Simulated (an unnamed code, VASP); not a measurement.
**KCaF3 in two plane-wave programs**

Wanted: the spread between two codes on one cell, functional and k mesh. The cell is taken from a series of runs on this material, whose earlier steps may have relaxed, scaled, displaced or heated it; both programs get it as it stands. Valence electrons are named where the data sets of a main pair hold unlike numbers.

Program: the unnamed code. Level of theory: plane waves, with VASP 6.6.1 beside it; LDA and r2SCAN. Results are calculated unless marked as measured.

### 1. Starting point

It takes space group Pm-3m (No. 221, cubic). Conventional cell: a = 4.467 Å, b = 4.467 Å, c = 4.467 Å, α = 90.00°, β = 90.00°, γ = 90.00°. Ca has 6 F at 2.23 Å nearest. K has 12 F at 3.16 Å nearest. Nearest to F lie 2 Ca at 2.23 Å and 4 K at 3.16 Å. Farther neighbours and most contacts between anions are not listed.

### 2. VASP: single point, LDA

With cell and atoms fixed, the geometry can't cause a difference; cores, projectors, grids and the points listed under the comparison can.

Lines of VASP's logs that name or quote its potential files are left out.

The input, INCAR:

```
SYSTEM = KCaF3
PREC = Accurate
ENCUT = 520
EDIFF = 1E-06
NELM = 100
ISMEAR = 0
SIGMA = 0.05
LREAL = .FALSE.
ALGO = Normal
GGA = PW92
NBANDS = 26
LORBIT = 11
LWAVE = .FALSE.
LCHARG = .FALSE.
KPAR = 2
ISIF = 2
```

The input, POSCAR:

```
KCaF3
1.0
    4.4667368379      0.0000000000      0.0000000000
    0.0000000000      4.4667368379      0.0000000000
    0.0000000000      0.0000000000      4.4667368379
Ca K F
1 1 3
Direct
    0.0000000000      0.0000000000      0.0000000000
    0.5000000000      0.5000000000      0.5000000000
    0.0000000000      0.5000000000      0.0000000000
    0.0000000000      0.0000000000      0.5000000000
    0.5000000000      0.0000000000      0.0000000000
```

The input, KPOINTS:

```
Automatic mesh
0
Gamma
3 3 3
0 0 0
```

PAW data sets: Ca_sv, K_sv and F (LDA family, release 64).

The run is started by

```
$ mpirun -np 2 vasp_std
```

Numbers of over 12 decimals in the logs are rounded to 6 here.

Log:

```text
[banner, memory and clock lines left out]
running    2 mpi-ranks, on    1 nodes
 distrk:  each k-point on    1 cores,    2 groups
 distr:  one band on    1 cores,    1 groups

 POSCAR found type information on POSCAR CaK F
 POSCAR found :  3 types and       5 ions
|                                                                             |
|               ----> ADVICE to this user running VASP <----                  |
|                                                                             |
|     You enforced a specific xc type in the INCAR file but a different       |
|     [... a line on the potential file left out ...]
|     I HOPE YOU KNOW WHAT YOU ARE DOING!                                     |
|                                                                             |

 LDA part: xc-table for (Slater(with rela. corr.)+PW92), standard interpolation
 POSCAR, INCAR and KPOINTS ok, starting setup
 FFT: planning ... GRIDC
 FFT: planning ... GRID_SOFT
 FFT: planning ... GRID
 WAVECAR not read
 entering main loop
       N       E                     dE             d eps       ncg     rms          rms(c)
DAV:   1     0.376995529201E+03    0.37700E+03   -0.21221E+04   208   0.149E+03
DAV:   2    -0.641939197814E+01   -0.38341E+03   -0.37847E+03   256   0.423E+02
DAV:   3    -0.291377666949E+02   -0.22718E+02   -0.22665E+02   280   0.104E+02
DAV:   4    -0.304740505201E+02   -0.13363E+01   -0.13339E+01   376   0.165E+01
DAV:   5    -0.304804572876E+02   -0.64068E-02   -0.64059E-02   250   0.125E+00    0.969E+00
DAV:   6    -0.279440905351E+02    0.25364E+01   -0.11946E+01   224   0.194E+01    0.406E+00
DAV:   7    -0.277748051823E+02    0.16929E+00   -0.54005E-01   304   0.534E+00    0.231E+00
DAV:   8    -0.276522727906E+02    0.12253E+00   -0.17992E-01   260   0.351E+00    0.381E-01
DAV:   9    -0.276507138826E+02    0.15589E-02   -0.24494E-02   340   0.943E-01    0.213E-01
DAV:  10    -0.276505258344E+02    0.18805E-03   -0.27110E-03   272   0.351E-01    0.868E-02
DAV:  11    -0.276504511623E+02    0.74672E-04   -0.18482E-04   286   0.102E-01    0.303E-02
DAV:  12    -0.276504493960E+02    0.17662E-05   -0.39181E-05   368   0.376E-02    0.480E-03
DAV:  13    -0.276504499626E+02   -0.56653E-06   -0.22849E-06   202   0.110E-02
   1 F= -.27650450E+02 E0= -.27650450E+02  d E =-.120401E-18
```

Hardware: 2 MPI ranks of AMD EPYC 9R45 (Zen 5), shared host.

OUTCAR, selected parts (step 2):

```text
ion  position               nearest neighbor table
   1  0.000  0.000  0.000-   3 2.23   4 2.23   5 2.23   4 2.23   3 2.23   5 2.23
   2  0.500  0.500  0.500-
   3  0.000  0.500  0.000-   1 2.23   1 2.23
   4  0.000  0.000  0.500-   1 2.23   1 2.23
   5  0.500  0.000  0.000-   1 2.23   1 2.23

  LATTYP: Found a simple cubic cell.
 ALAT       =     4.4667368379

 Subroutine GETGRP returns: Found 48 space group operations
 (whereof 48 operations were pure point group operations)

The static configuration has the point symmetry O_h .

 Found      4 irreducible k-points:

   k-points           NKPTS =      4   k-points in BZ     NKDIM =      4   number of bands    NBANDS=     26

   dimension x,y,z NGX =    36 NGY =   36 NGZ =   36
   dimension x,y,z NGXF=    72 NGYF=   72 NGZF=   72

   ENCUT  =  520.0 eV  38.22 Ry    6.18 a.u.   8.31  8.31  8.31*2*pi/ulx,y,z

   NELECT =      40.0000    total number of electrons

 k-points in reciprocal lattice and weights: Automatic mesh
   0.00000000  0.00000000  0.00000000       0.037
   0.33333333  0.00000000  0.00000000       0.222
   0.33333333  0.33333333  0.00000000       0.444
   0.33333333  0.33333333  0.33333333       0.296

 average (electrostatic) potential at core
       1 -46.7296       2 -36.1444       3 -78.0822       4 -78.0822       5 -78.0822

 E-fermi :  -2.7450

 k-point     1 :       0.0000    0.0000    0.0000
  band No.  band energies     occupation
    ...
     16      -3.3486      2.00000
     17      -3.3486      2.00000
     18      -3.1246      2.00000
     19      -3.1246      2.00000
     20      -3.1246      2.00000
     21       2.8856      0.00000
     22       5.7634      0.00000
     23       5.7634      0.00000
     24       5.7634      0.00000
     25       5.9352      0.00000
    ...

 k-point     2 :       0.3333    0.0000    0.0000
  band No.  band energies     occupation
    ...
     16      -3.5125      2.00000
     17      -3.5125      2.00000
     18      -3.4489      2.00000
     19      -3.1820      2.00000
     20      -3.1820      2.00000
     21       4.1413      0.00000
     22       6.0350      0.00000
     23       6.0936      0.00000
     24       6.3442      0.00000
     25       6.3442      0.00000
    ...

 k-point     3 :       0.3333    0.3333    0.0000
  band No.  band energies     occupation
    ...
     16      -3.5886      2.00000
     17      -3.5496      2.00000
     18      -3.5033      2.00000
     19      -3.3188      2.00000
     20      -3.0860      2.00000
     21       5.1109      0.00000
     22       6.2258      0.00000
     23       6.4126      0.00000
     24       6.4540      0.00000
     25       6.9382      0.00000
    ...

  Total       -2.6221809     -2.6221809     -2.6221809      0.0000000     -0.0000000      0.0000000
  in kB      -47.1413631    -47.1413631    -47.1413631      0.0000000     -0.0000000      0.0000000
  external PRESSURE =     -47.1413631 kB  Pullay stress =       0.0000000 kB

  energy-cutoff  :      520.00
  volume of cell :       89.12
      direct lattice vectors                 reciprocal lattice vectors
     4.466736838  0.000000000  0.000000000     0.223877080  0.000000000  0.000000000
     0.000000000  4.466736838  0.000000000     0.000000000  0.223877080  0.000000000
     0.000000000  0.000000000  4.466736838     0.000000000  0.000000000  0.223877080

 POSITION                                       TOTAL-FORCE (eV/Angst)
 -----------------------------------------------------------------------------------
      0.00000      0.00000      0.00000         0.000000      0.000000      0.000000
      2.23337      2.23337      2.23337         0.000000      0.000000      0.000000
      0.00000      2.23337      0.00000         0.000000      0.000000      0.000000
      0.00000      0.00000      2.23337         0.000000      0.000000      0.000000
      2.23337      0.00000      0.00000         0.000000      0.000000      0.000000
 -----------------------------------------------------------------------------------
    total drift:                                0.000000      0.000000     -0.000000

  FREE ENERGIE OF THE ION-ELECTRON SYSTEM (eV)
  ---------------------------------------------------
  free  energy   TOTEN  =       -27.6504499626 eV

  energy  without entropy=      -27.6504499626  energy(sigma->0) =      -27.65044996

 total charge
# of ion       s       p       d       tot
------------------------------------------
    1        2.031   5.879   0.278   8.188
    2        1.947   5.553   0.012   7.513
    3        1.724   4.342   0.000   6.066
    4        1.724   4.342   0.000   6.066
    5        1.724   4.342   0.000   6.066
--------------------------------------------------
tot          9.150  24.458   0.290  33.898

[... 1 further part left out ...]
```

The gap is read on the k-mesh alone, so it is an upper bound where the band edges lie off the mesh.

### 3. The unnamed code: single point, LDA

The unnamed code runs on its default PAW (the set named soft_2) files.

The same cell, functional (in two slightly different forms), mesh and smearing now go to the unnamed code, which takes its cutoff from its data sets.

The input, input.yaml:

```yaml
crystal:
  lattice:
    - [4.4667368379, 0.0, 0.0]
    - [0.0, 4.4667368379, 0.0]
    - [0.0, 0.0, 4.4667368379]
  atoms:
    - { symbol: Ca, position: [0.0, 0.0, 0.0] }
    - { symbol: K, position: [0.5, 0.5, 0.5] }
    - { symbol: F, position: [0.0, 0.5, 0.0] }
    - { symbol: F, position: [0.0, 0.0, 0.5] }
    - { symbol: F, position: [0.5, 0.0, 0.0] }
hamiltonian:
  xc: lda
  pseudopotentials: { kind: paw }
kpoints:
  mp_grid: { grid: [3, 3, 3] }
scf:
  occupations: { method: gaussian, width: 0.05 }
  n_extra_bands: 5
output:
  forces: true
  stress: true
  eigenvalues: true
  write_density: true
  write_potential: true
  elf: true
  volumetric_format: npy
```

The run is started by

```
$ dft run input.yaml --threads 2 --pin off --max-ram 4608MiB --backend cpu --events-out ev --progress --plain --runs-dir out
```

Log:

```text
scf.n_extra_bands = 5 over 20 filled bands (N_el = 40.0): the run solves 25 bands
Engine: dft, x86_64-unknown-linux-gnu
Pseudopotentials: kind: paw
Pseudopotential: Ca, paw, valence charge 10, recommended cutoff 420 eV (normal), Ca.paw
Pseudopotential: K, paw, valence charge 9, recommended cutoff 420 eV (normal), K.paw
Pseudopotential: F, paw, valence charge 7, recommended cutoff 420 eV (normal), F.paw
Functional definition: SPW92
  exchange = slater_x
  correlation = pw_c
Crystal: 5 atoms, lattice volume = 89.119 Å³
Basis set: ecut = 420 eV, 1743 PW (Γ)
Bands: 25, of which v1, the nominal top of the filled ones, is band 20 counted from 1 (19 counted from 0)
Symmetry: 48 space group operations
Space group: Pm-3m (ITA 221), of the structure as read, at distance tolerance 4.5e-5 Å
k-points: 4 of 27
Non-local potential: Ca, projectors of the file, l = 0: 3, l = 1: 2, l = 2: 2
Non-local potential: K, projectors of the file, l = 0: 3, l = 1: 2, l = 2: 2
Non-local potential: F, projectors of the file, l = 0: 2, l = 1: 2, l = 2: 1
PAW form: soft (Blöchl's): semilocal exchange-correlation on the pseudo side does not see the compensation charge
PAW frozen core: Ca, regenerated for the run's functional, and the local potential with it (the file was generated under x = pbe(κ = 0.804, μ = 0.219515), c = pbe(β = 0.066725))
PAW frozen core: K, regenerated for the run's functional, and the local potential with it (the file was generated under x = pbe(κ = 0.804, μ = 0.219515), c = pbe(β = 0.066725))
PAW frozen core: F, regenerated for the run's functional, and the local potential with it (the file was generated under x = pbe(κ = 0.804, μ = 0.219515), c = pbe(β = 0.066725))
PAW one-centre angular grid: Ca, 110 points (default); XC on 64 Gauss nodes
PAW one-centre angular grid: K, 110 points (default); XC on 64 Gauss nodes
PAW one-centre angular grid: F, 110 points (default); XC on 64 Gauss nodes
Initial density: superposition of atomic densities (neutral atoms: chi_scale 0, normalization atom), corrected by the library's trained network
Initial wavefunctions: pseudopotential atomic-orbital guess
Functional: x = slater, c = lda
SCF iter   1: F=—  HF=-5659.031189 eV  |F-HF|=—  |Δ(HF+E_count)|=         —  Δρ=1.65e-2  dr2=1.80e-1  ethr=1.77e-3  ⟨swp⟩=8.8  Hψ=539  notcnv=0
preconditioner: auto → Resta (q_TF=auto, 2.387 Å⁻¹)  ε∞=3.0  [insulator: Δε(μ)=5.669 eV  Ē_g=16.820 eV  σ=0.050 eV  W_gap=1.00  n_scr=18 (ndim 8)  ℏωp=23.6 eV  f_vac=0.105  D(μ)=0.00/eV (n_scr^D=0)  ε∞_Penn≈3.0]
SCF iter   2: F=—  HF=-5658.984799 eV  |F-HF|=—  |Δ(HF+E_count)|=   4.64e-2  Δρ=5.80e-3  dr2=1.06e-2  ethr=4.49e-4  ⟨swp⟩=2.0  Hψ=203  notcnv=0  defer=3
SCF iter   3: F=—  HF=-5658.981727 eV  |F-HF|=—  |Δ(HF+E_count)|=   3.07e-3  Δρ=2.02e-3  dr2=2.04e-3  ethr=2.65e-5  ⟨swp⟩=2.0  Hψ=163  notcnv=0  defer=4
SCF iter   4: F=—  HF=-5658.981134 eV  |F-HF|=—  |Δ(HF+E_count)|=   5.93e-4  Δρ=3.08e-4  dr2=6.18e-5  ethr=5.11e-6  ⟨swp⟩=2.0  Hψ=170  notcnv=0  defer=4
SCF iter   5: F=—  HF=-5658.981133 eV  |F-HF|=—  |Δ(HF+E_count)|=   9.48e-7  Δρ=3.48e-5  dr2=9.49e-7  ethr=1.55e-7  ⟨swp⟩=2.0  Hψ=173  notcnv=0  defer=4
SCF iter   6: F=-5658.981134 eV  HF=-5658.981134 eV  |F-HF|=4.26e-9  |Δ(HF+E_count)|=   8.42e-7  Δρ=4.77e-6  dr2=2.45e-8  ethr=2.50e-10  ⟨swp⟩=11.2  Hψ=716  notcnv=0
SCF 1 converged in 6 iterations: F = -5658.981134 eV  dr2 = 2.45e-8
  greatest PAW one-centre occupation: 0.996 electrons in one spin orbital (limit 2), on the Ca atom at site 0 (counted from 0), in its partial waves of l = 0
SCF converged after 6 iterations
Free energy (F): -5658.981134 eV
Harris-Foulkes:  -5658.981134 eV  (|F-HF|=4.26e-9)
Internal energy: -5658.981134 eV  (E = F + TS)
E sigma→0 (E₀):  -5658.981134 eV
Fermi energy:    3.679093 eV
--- Per-component energies (eV) ---
  E_band       = -372.681726
  E_kinetic    = 1146.816144
  E_local      = -3231.814853  (includes V_loc(G=0)·N_el)
  E_nonlocal   = 309.063468
  E_hartree    = 1169.025922
  E_xc         = -503.285475
  E_vxc        = -637.898421  (∫ρ·V_xc dr)
  E_paw        = -2121.015073  (= ΣΔE_a)
  E_vpaw       = -296.911155  (= ΣTr[D̂ρ^β])
  E_aug_tail   = 0.006083  (compensation charges beyond the density's cutoff)
  E_ewald      = -2428.657770
  E_core_change = 0.880421  (= ΣΔE_core)
  E_smearing   = -0.000000  (= −TS)
  E_closure    = -0.000000  (closes the sum)
  Σ components = -5658.981134   (vs F -5658.981134, Δ=0.00e0)
--- Forces (eV/Å), atoms counted from 1 ---
  atom   1  Ca    -0.00000000     0.00000000     0.00000000
  atom   2  K      0.00000000    -0.00000000    -0.00000000
  atom   3  F      0.00000000     0.00000000    -0.00000000
  atom   4  F      0.00000000     0.00000000     0.00000000
  atom   5  F      0.00000000    -0.00000000    -0.00000000
  max |Σ_I F_I| component: 8.06e-29 eV/Å
--- Stress (GPa, compression-positive) ---
       -4.930793      -0.000000       0.000000
        0.000000      -4.930793       0.000000
        0.000000       0.000000      -4.930793
  P = ⅓ Tr σ = -4.9308 GPa (-49.308 kbar)
--- Band table (eV) ---
  k-point 0: bands = [... 16 lower, 0.4097, 0.6304, 0.6304, 0.6304, 6.6551, 9.5362, 9.5362, 9.5362, ... 1 higher]
  k-point 1: bands = [... 16 lower, 0.2474, 0.3106, 0.5721, 0.5721, 7.9089, 9.8054, 9.8641, 10.1121, ... 1 higher]
  k-point 2: bands = [... 16 lower, 0.2098, 0.2563, 0.4346, 0.6732, 8.8775, 9.9948, 10.1796, 10.2208, ... 1 higher]
  k-point 3: bands = [... 16 lower, -0.2990, 0.6409, 0.6409, 0.7022, 9.5840, 10.1836, 10.3633, 10.3633, ... 1 higher]
```

Wall time 1.6 s (2 threads of Intel Xeon Platinum 8488C (Sapphire Rapids), shared host); peak memory 0.37 GiB.

The run ends at a pressure of -4.93 GPa.

### 4. Side by side

Known differences besides the potentials themselves: the cutoff is 420 eV in the unnamed code and 520 eV in VASP; VASP's log shows a relativistic correction to its local exchange, the unnamed code's none. Total energies have different zeros and are not compared.

Compared:

```csv
quantity,unnamed code,VASP,difference
pressure (GPa),-4.93,-4.71,-0.22
pressure without the unnamed code's Pulay correction (GPa),-5.50,-4.71,-0.79
gap on the k mesh (eV),5.953,5.942,+0.011
```

A gap on the mesh is an upper bound, since the band edges may lie between its points. The unnamed code's pressure holds a Pulay correction of 0.57 GPa; VASP's holds none.

### 5. What the set-up changes

Further runs change the set-up of one program: the unnamed code's method, potentials or start, or VASP's data sets, cutoff or form of LDA. The table gives the unnamed code less VASP for each quantity, since a change that brings one quantity closer may part another.

```csv
run,pressure (GPa),gap on the k mesh (eV),pressure without the unnamed code's Pulay correction (GPa)
as above,-0.22,0.011,-0.79
"VASP with the data sets Ca_sv, K_sv and F_h, a cutoff of 1240 eV and GGA = CA, the Perdew-Zunger form of LDA",-0.065,0.010,-0.64
```

(Part 1 of 2 ends here.)

[Lines on the potential files, build, host, timing and source positions are cut from VASP's logs without a mark.]

[Logs are printed without paths, hosts, clocks, repeated set-up lines and the standing remarks that a program may print on its own settings, such as how far it seeks lower states.]

[Hosts, paths, dates, database ids (printed as entryN), source tags and the programs' standing remarks are cut or masked in the printed files.]

[VASP runs that did not converge can be left out without a line of their own.]
